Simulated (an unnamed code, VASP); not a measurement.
# CdF2: VASP beside the unnamed code, part 2 of 2

Aim: how closely do two programs agree when they are given the same cell, functional and k mesh? The cell is taken from a series of runs on this material, whose earlier steps may have relaxed, scaled, displaced or heated it; both programs get it as it stands.

VASP 6.6.1 and the unnamed code.

So far: The structure; the unnamed code: zone-centre phonons, PBE, pair 1; VASP: zone-centre phonons, PBE, pair 1.

**3. VASP: zone-centre phonons, PBE, pair 1 (continued)**

Level of this step: PBE; plane waves and PAW (Cd, F) (VASP).

Numbers of over 12 decimals in the logs are rounded to 6 here.

OUTCAR, selected parts (step 3):

```text
ion  position               nearest neighbor table
   1  0.000  0.000  0.362-   3 2.28   2 2.28   3 2.28   2 2.28   3 2.32   2 2.32
   2  0.333  0.666  0.397-   1 2.28   1 2.28   1 2.32
   3  0.667  0.334  0.327-   1 2.28   1 2.28   1 2.32

  LATTYP: Found a base centered orthorhombic cell.
 ALAT       =     3.5537328323
 B/A-ratio  =     1.7840123318
 C/A-ratio  =     7.7664814161

 Subroutine GETGRP returns: Found  4 space group operations
 (whereof  2 operations were pure point group operations)

The static configuration has the point symmetry C_1h.
 The point group associated with its full space group is C_2h.

 Found     25 irreducible k-points:

   k-points           NKPTS =     25   k-points in BZ     NKDIM =     25   number of bands    NBANDS=     19

   dimension x,y,z NGX =    28 NGY =   30 NGZ =  224
   dimension x,y,z NGXF=    56 NGYF=   60 NGZF=  448

   ENCUT  =  600.0 eV  44.10 Ry    6.64 a.u.   7.10  7.26 55.12*2*pi/ulx,y,z

   NELECT =      26.0000    total number of electrons

 k-points in reciprocal lattice and weights: Automatic mesh
   0.00000000  0.00000000  0.00000000       0.012
   0.11111111  0.00000000  0.00000000       0.049
   0.22222222  0.00000000  0.00000000       0.049
   0.33333333  0.00000000  0.00000000       0.049
   0.44444444  0.00000000  0.00000000       0.049
   0.00000000  0.11111111  0.00000000       0.025
   0.11111111  0.11111111  0.00000000       0.049
   0.22222222  0.11111111  0.00000000       0.049
   0.33333333  0.11111111  0.00000000       0.049
[...]
0.00000000  0.44444444  0.00000000       0.025
   0.11111111  0.44444444  0.00000000       0.025

 dipolmoment           0.000000      0.000000     -0.000000 electrons x Angstroem

 average (electrostatic) potential at core
       1 -45.6295       2 -84.0710       3 -84.0710

  Total       -0.1198612     -0.6927795     -0.0083575      0.0000000     -0.0219200      0.0000000
  in kB       -0.6176504     -3.5699253     -0.0430667      0.0000000     -0.1129546      0.0000000
  external PRESSURE =      -1.4102141 kB  Pullay stress =       0.0000000 kB

  energy-cutoff  :      600.00
  volume of cell :      310.92
      direct lattice vectors                 reciprocal lattice vectors
     3.553732832  0.000000000  0.000000000     0.281394254  0.157731115  0.000000000
    -1.776866416  3.169951598  0.000000000     0.000000000  0.315462230  0.000000000
     0.000000000  0.000000000 27.600000000     0.000000000  0.000000000  0.036231884

 POSITION                                       TOTAL-FORCE (eV/Angst)
 -----------------------------------------------------------------------------------
      0.00000      0.00000     10.00000         0.000000      0.000000     -0.000000
     -0.00000      2.11195     10.96119         0.000000     -0.011893      0.057673
      1.77687      1.05800      9.03881        -0.000000      0.011893     -0.057673
 -----------------------------------------------------------------------------------
    total drift:                                0.000014      0.000004      0.000031

 Eigenvectors and eigenvalues of the dynamical matrix
 ----------------------------------------------------

   1 f  =   11.121428 THz    69.877990 2PiTHz  370.970893 cm-1    45.994508 meV
             X         Y         Z           dx          dy          dz
      0.000000  0.000000 10.000000    -0.000000    0.049296   -0.292893
     -0.000000  2.111953 10.961191     0.000000   -0.059924    0.672533
      1.776866  1.057999  9.038809     0.000000   -0.059924    0.672533

   2 f  =    8.409327 THz    52.837359 2PiTHz  280.504949 cm-1    34.778166 meV
             X         Y         Z           dx          dy          dz
      0.000000  0.000000 10.000000    -0.000000   -0.000000    0.000000
     -0.000000  2.111953 10.961191     0.000000   -0.074036    0.703220
      1.776866  1.057999  9.038809    -0.000000    0.074036   -0.703220

   3 f  =    7.957937 THz    50.001191 2PiTHz  265.448196 cm-1    32.911367 meV
             X         Y         Z           dx          dy          dz
      0.000000  0.000000 10.000000    -0.503094    0.000000    0.000000
     -0.000000  2.111953 10.961191     0.611104   -0.000000   -0.000000
      1.776866  1.057999  9.038809     0.611104   -0.000000   -0.000000

   4 f  =    7.299940 THz    45.866879 2PiTHz  243.499804 cm-1    30.190114 meV
             X         Y         Z           dx          dy          dz
      0.000000  0.000000 10.000000     0.000000    0.501678    0.013260
     -0.000000  2.111953 10.961191    -0.000000   -0.607636   -0.069640
      1.776866  1.057999  9.038809    -0.000000   -0.607636   -0.069640

   5 f  =    7.212294 THz    45.316178 2PiTHz  240.576221 cm-1    29.827636 meV
             X         Y         Z           dx          dy          dz
      0.000000  0.000000 10.000000    -0.000000    0.000000    0.000000
     -0.000000  2.111953 10.961191    -0.707107    0.000000    0.000000
      1.776866  1.057999  9.038809     0.707107   -0.000000   -0.000000

   6 f  =    6.875907 THz    43.202596 2PiTHz  229.355558 cm-1    28.436452 meV
             X         Y         Z           dx          dy          dz
      0.000000  0.000000 10.000000    -0.000000    0.000000   -0.000000
     -0.000000  2.111953 10.961191     0.000000    0.703220    0.074036
      1.776866  1.057999  9.038809    -0.000000   -0.703220   -0.074036

   7 f/i=    0.004413 THz     0.027729 2PiTHz    0.147210 cm-1     0.018252 meV
             X         Y         Z           dx          dy          dz
      0.000000  0.000000 10.000000     0.864232    0.000000   -0.000000
     -0.000000  2.111953 10.961191     0.355741    0.000000   -0.000000
      1.776866  1.057999  9.038809     0.355741    0.000000   -0.000000

   8 f/i=    0.013060 THz     0.082060 2PiTHz    0.435643 cm-1     0.054013 meV
             X         Y         Z           dx          dy          dz
      0.000000  0.000000 10.000000    -0.000000    0.863614    0.000423
     -0.000000  2.111953 10.961191    -0.000000    0.356491    0.000205
      1.776866  1.057999  9.038809    -0.000000    0.356491    0.000205

   9 f/i=    2.583878 THz    16.234986 2PiTHz   86.188900 cm-1    10.686057 meV
             X         Y         Z           dx          dy          dz
      0.000000  0.000000 10.000000     0.000000   -0.007762   -0.956053
     -0.000000  2.111953 10.961191    -0.000000    0.010088   -0.207000
      1.776866  1.057999  9.038809    -0.000000    0.010088   -0.207000

 ELASTIC MODULI CONTR FROM IONIC RELAXATION (kBar)
 Direction    XX          YY          ZZ          XY          YZ          ZX
 --------------------------------------------------------------------------------
 XX        -111.6944   -102.8491    -88.4519      0.0000     13.8026     -0.0000
 YY        -102.8491    -96.8400    -83.4202      0.0000      3.5901     -0.0000
 ZZ         -88.4519    -83.4202    -71.8686      0.0000      2.5058     -0.0000
 XY           0.0000      0.0000      0.0000     -2.6850     -0.0000      9.6126
 YZ          13.8026      3.5901      2.5058     -0.0000    -40.6463      0.0000
 ZX          -0.0000     -0.0000     -0.0000      9.6126      0.0000    -34.4145
 --------------------------------------------------------------------------------

 vacuum level on the upper side and lower side of the slab         0.919         0.919
```

The gap is read on the k-mesh alone, so it is an upper bound where the band edges lie off the mesh. Energies printed during the response cycles are not total energies of the cell.

**4. Side by side**

Known differences besides the potentials themselves: fixed occupations in the unnamed code, narrow Gaussian smearing in VASP; the unnamed code cuts the interaction across the vacuum, VASP repeats the sheet with a dipole correction (LDIPOL); the data sets hold 34 valence electrons in the unnamed code (on its PAW soft_1 files) and 26 in VASP; the cutoff is 420 eV in the unnamed code and 600 eV in VASP. Total energies have different zeros and are not compared.

The two programs side by side:

```
                              quantity  unnamed  VASP  difference
frequency 1 of the sorted lists (cm⁻¹)     0.0  -86.2       +86.2
```

That frequency is where the two lists differ most. Here are all the zone-centre modes by rising frequency (cm⁻¹; imaginary ones negative). Three are rigid translations and should lie at zero:

```
program                                                        modes
 unnamed     0.0, 0.0, 0.0, 221.0, 228.7, 230.6, 251.4, 278.9, 295.1
   VASP  -86.2, -0.4, -0.1, 229.4, 240.6, 243.5, 265.4, 280.5, 371.0
```

Not compared: the zone-centre modes one by one (VASP has an acoustic mode far from zero). Where the cell holds vacuum, a pressure given here is an average over it and none of the material.

**5. The unnamed code: zone-centre phonons, PBE, pair 2**

Second derivatives magnify differences that forces hide, and they need a tight electronic threshold.

The cell is taken from a series of runs on this material, whose earlier steps may have relaxed, scaled, displaced or heated it; both programs get it as it stands.

input.yaml reads:

```yaml
crystal:
  lattice:
    - [3.624807489, 0.0, 0.0]
    - [-1.8124037445, 3.1391753693, 0.0]
    - [0.0, 0.0, 27.6]
  atoms:
    - { symbol: Cd, position: [0.0, 0.0, 0.3623188406] }
    - { symbol: F, position: [0.3333333333, 0.6666666667, 0.3967175907] }
    - { symbol: F, position: [0.6666666667, 0.3333333333, 0.3279200905] }
  periodic: [true, true, false]
kpoints:
  mp_grid: { grid: [9, 9, 1] }
hamiltonian:
  xc: pbe
  pseudopotentials: { kind: paw, paw: { folder: soft_1 } }
scf:
  occupations: { method: fixed }
output:
  eigenvalues: true
phonons:
  method: dfpt
```

Launch:

```bash
> dft run input.yaml --threads 4 --pin off --max-ram 16384MiB --backend cpu --events-out ev --progress --plain --runs-dir out
```

What it wrote:

```text
[...]
Crystal: 3 atoms, lattice volume = 314.058 Å³
Basis set: ecut = 420 eV, 6033 PW (Γ), exchange–correlation on 50×50×384 points (8 copies of the dense FFT grid, shifted against one another)
Bands: 21, of which v1, the nominal top of the filled ones, is band 17 counted from 1 (16 counted from 0)
Symmetry: 12 space group operations
[...]
k-point 24: bands = [... 13 lower, -10.1852, -9.5357, -8.9873, -8.8389, -2.1025, 0.6323 (0.6323°), 1.6256, 2.4210]
  ° read free of the cell's end (the report's vacuum.weakly_bound_levels)
[...]
ASR residual: 1.005e-4 → 0.000e0 eV/Å²; symmetrization residual: 6.023e-6 eV/Å²
[...]
ASR residual per site (eV/Å²): 6.91e-5 1.00e-4 9.84e-5
  Γ frequencies (cm⁻¹): 0.00 0.00 0.00 225.07 225.07 237.36 237.36 275.48 288.94
[...]
[key lines of the parts left out:]
SCF converged after 10 iterations
Free energy (F): -9872.018928 eV
Fermi energy:    -8.672560 eV
```

The job ended after 24 s (4 threads of Arm Neoverse V2, shared host; peak memory 0.97 GiB).

**6. VASP: zone-centre phonons, PBE, pair 2**

The same cell, functional and mesh now go to VASP, with its own data sets.

INCAR reads:

```
SYSTEM = CdF2
PREC = Accurate
ENCUT = 600
EDIFF = 1E-08
NELM = 120
ISMEAR = 0
SIGMA = 0.01
LREAL = .FALSE.
ALGO = Normal
GGA = PE
NBANDS = 19
LORBIT = 11
LWAVE = .FALSE.
LCHARG = .FALSE.
ISIF = 2
LDIPOL = .TRUE.
IDIPOL = 3
DIPOL = 0.5 0.5 0.362
LVHAR = .TRUE.
IBRION = 8
LASPH = .TRUE.
GGA_COMPAT = .FALSE.
EFERMI = MIDGAP
NELMDL = -8
KPAR = 2
```

POSCAR reads:

```
CdF2
1.0
    3.6248074890      0.0000000000      0.0000000000
   -1.8124037445      3.1391753693      0.0000000000
    0.0000000000      0.0000000000     27.6000000000
Cd F
1 2
Direct
    0.0000000000      0.0000000000      0.3623188406
    0.3333333333      0.6666666667      0.3967175907
    0.6666666667      0.3333333333      0.3279200905
```

KPOINTS reads:

```
Automatic mesh
0
Gamma
9 9 1
0 0 0
```

Potentials, in the order of the species: Cd and F (PBE family, release 64).

Launch:

```bash
> mpirun -np 2 vasp_std
```

What it wrote:

```text
[... set-up lines as in an earlier step ...]
 entering main loop
       N       E                     dE             d eps       ncg     rms          rms(c)
DAV:   1     0.252216726907E+03    0.25222E+03   -0.10596E+04   504   0.112E+03
DAV:   2     0.201854588245E+02   -0.23203E+03   -0.22661E+03   649   0.262E+02
DAV:   3    -0.121228508538E+02   -0.32308E+02   -0.32241E+02   504   0.112E+02
DAV:   4    -0.126414888799E+02   -0.51864E+00   -0.51827E+00   519   0.166E+01
[...]
DAV:  28    -0.106706745613E+02   -0.13039E-07    0.11395E-10   453   0.571E-05    0.105E-05
DAV:  29    -0.106706745753E+02   -0.13968E-07    0.12111E-10   380   0.400E-05    0.391E-06
DAV:  30    -0.106706745778E+02   -0.25052E-08    0.15305E-10   438   0.129E-05
   1 F= -.10670675E+02 E0= -.10670675E+02  d E =0.000000E+00
 Linear response reoptimize wavefunctions to high precision
DAV:   1    -0.106706745781E+02   -0.35152E-09    0.18321E-10   375   0.114E-05
DAV:   2    -0.106706745782E+02   -0.43656E-10    0.17074E-10   444   0.225E-06
 Linear response DOF=           4
 Linear response progress:
[...]
RMM:  10    -0.531139801814E+00   -0.75526E-07    0.96501E-10  2775   0.569E-05    0.277E-06
RMM:  11    -0.531139788094E+00    0.13720E-07    0.73151E-09  2791   0.255E-05    0.168E-06
RMM:  12    -0.531139787704E+00    0.38999E-09    0.12963E-08  2633   0.234E-05    0.537E-07
 first order change of Fermi-energy  -0.98908E-04
 force on displaced ion       2 direction 1 :  -3.522   0.000  -0.000
 Linear response progress:
  Degree of freedom:   4/  4
       N       E                     dE             d eps       ncg     rms          rms(c)
RMM:   1    -0.568191452306E+00   -0.56819E+00    0.49732E-01   974   0.461E+00
RMM:   2    -0.549680314780E+00    0.18511E-01   -0.98390E-03   824   0.719E-01    0.167E-01
RMM:   3    -0.550387208148E+00   -0.70689E-03   -0.11079E-03   787   0.191E-01    0.878E-02
RMM:   4    -0.550859064676E+00   -0.47186E-03   -0.16188E-04   820   0.818E-02    0.393E-02
[...]
RMM:  16    -0.551343401709E+00    0.45438E-06   -0.10632E-07   886   0.105E-04    0.919E-06
RMM:  17    -0.551342872241E+00    0.52947E-06   -0.28916E-09   898   0.126E-04    0.502E-06
RMM:  18    -0.551342868774E+00    0.34675E-08   -0.22573E-09   891   0.619E-05    0.341E-06
 first order change of Fermi-energy  -0.19349E+01
 force on displaced ion       2 direction 3 :  -0.000   0.000  -6.975
 Linear response finished
```

Parts of OUTCAR (step 6):

```text
  Total       -0.6233645     -0.6233645     -0.0147247      0.0000000     -0.0000000      0.0000000
  in kB       -3.1801166     -3.1801166     -0.0751185      0.0000000     -0.0000000      0.0000000
  external PRESSURE =      -2.1451172 kB  Pullay stress =       0.0000000 kB

 POSITION                                       TOTAL-FORCE (eV/Angst)
 -----------------------------------------------------------------------------------
      0.00000      0.00000     10.00000        -0.000000      0.000000      0.000000
     -0.00000      2.09278     10.94941        -0.000000     -0.000000      0.054570
      1.81240      1.04639      9.05059         0.000000     -0.000000     -0.054570
 -----------------------------------------------------------------------------------
    total drift:                               -0.000000     -0.000000      0.000093

[... 2 further parts left out ...]
```

**7. Differences**

What differs besides the data sets and the points named for the pairs above, as far as they apply: the data sets hold 34 valence electrons in the unnamed code (on its PAW soft_1 files) and 26 in VASP. Total energies have different zeros and are not compared.

Both answers:

```
                              quantity  unnamed  VASP  difference
frequency 1 of the sorted lists (cm⁻¹)     0.0  -85.8       +85.8
```

That frequency is where the two lists differ most. Here are all the zone-centre modes by rising frequency (cm⁻¹; imaginary ones negative). Three are rigid translations and should lie at zero:

```
program                                                        modes
 unnamed     0.0, 0.0, 0.0, 225.1, 225.1, 237.4, 237.4, 275.5, 288.9
   VASP  -85.8, -0.6, -0.6, 232.4, 232.4, 250.6, 250.6, 278.7, 366.2
```

Not compared: the zone-centre modes one by one (VASP has an acoustic mode far from zero). Where the cell holds vacuum, a pressure given here is an average over it and none of the material.

**8. Summary of results**

* difference in frequency 1 of the sorted lists (zone-centre phonons, PBE, pair 1): 86 cm⁻¹
* difference in frequency 1 of the sorted lists (zone-centre phonons, PBE, pair 2): 86 cm⁻¹

What this shows: The difference in frequency 1 of the sorted lists is 86 cm⁻¹ (zone-centre phonons, PBE, pair 1). The data sets hold unlike numbers of valence electrons (34 in the unnamed code and 26 in VASP), so part of the differences may come from the potentials. What causes the difference of the zone-centre phonons, PBE, pair 1 pair stays open here. What causes the difference of the zone-centre phonons, PBE, pair 2 pair stays open here. Such differences can come from data sets, numerical settings and the points named under the comparisons, not from the functional's error against experiment.

**Correction: the dipole correction in a response run**

The input of VASP's phonon run in step 6 combines linear response (IBRION = 8) with the dipole correction (LDIPOL). VASP doesn't warn of that, but in this version the combination can spoil the modes that move atoms along the normal. The modes show it: a free slab can be moved in any direction at no cost, so three of them must be zero, yet only two lie within 10 cm⁻¹ of zero.

The rerun leaves the dipole correction out. Changes to INCAR:

```diff
-LDIPOL = .TRUE.
-IDIPOL = 3
-DIPOL = 0.5 0.5 0.362
-LVHAR = .TRUE.
-KPAR = 2
+KPAR = 4
```

KPAR shares the k points among the ranks. The runs of the test:

| run | LDIPOL |
| --- | --- |
| first run | on |
| rerun | off |
| finite displacements | on |

The modes in cm⁻¹, with imaginary ones negative and each column sorted, so that a row need not be the same vibration throughout:

| no. | first run | rerun | finite displacements | unnamed code, unchanged |
| --- | --- | --- | --- | --- |
| 1 | -85.8 | -0.6 | -0.4 | 0.0 |
| 2 | -0.6 | -0.6 | -0.4 | 0.0 |
| 3 | -0.6 | -0.1 | 0.0 | 0.0 |
| 4 | 232.4 | 232.4 | 233.0 | 225.1 |
| 5 | 232.4 | 232.4 | 233.0 | 225.1 |
| 6 | 250.6 | 250.6 | 250.7 | 237.4 |
| 7 | 250.6 | 250.6 | 250.7 | 237.4 |
| 8 | 278.7 | 277.9 | 277.6 | 275.5 |
| 9 | 366.2 | 286.4 | 291.9 | 288.9 |

Finite displacements (IBRION = 6) are an independent check, and do work with the dipole correction. Row by row, the rerun and that check differ by at most 5.5 cm⁻¹. The first run was on 2 MPI ranks of Intel Xeon Platinum 8259CL at 2.50GHz (Skylake/Cascade Lake), shared host. The new runs used another build of VASP 6.6.1, on 4 MPI ranks of AMD EPYC (Zen 5) in a virtual machine, shared host.

Other runs of this study shared this setting, and were rerun too (modes are numbered from the lowest):

| run | quantity | first | rerun |
| --- | --- | --- | --- |
| PBE phonon run, first cell vector 3.554 Å | mode 1 (cm⁻¹) | -86.2 | -0.4 |
|  | mode 9 (cm⁻¹) | 371.0 | 293.3 |

Row by row, the first run and the rerun differ most at no. 1 (-85.8 against -0.6 cm⁻¹) and no. 9 (366.2 against 286.4 cm⁻¹). Row by row, the rerun and the unnamed code differ most at no. 4 (232.4 against 225.1 cm⁻¹), no. 6 (250.6 against 237.4 cm⁻¹) and no. 7 (250.6 against 237.4 cm⁻¹). These values supersede the first ones. Other numbers and conclusions above still rest on the first settings, and may be off too.

[Lines on the potential files, build, host, timing and source positions are cut from VASP's logs without a mark.]

[Logs are printed without paths, hosts, clocks, repeated set-up lines and the standing remarks that a program may print on its own settings, such as how far it seeks lower states.]

[Hosts, paths, dates, database ids (printed as entryN), source tags and the programs' standing remarks are cut or masked in the printed files.]

[VASP runs that did not converge can be left out without a line of their own.]
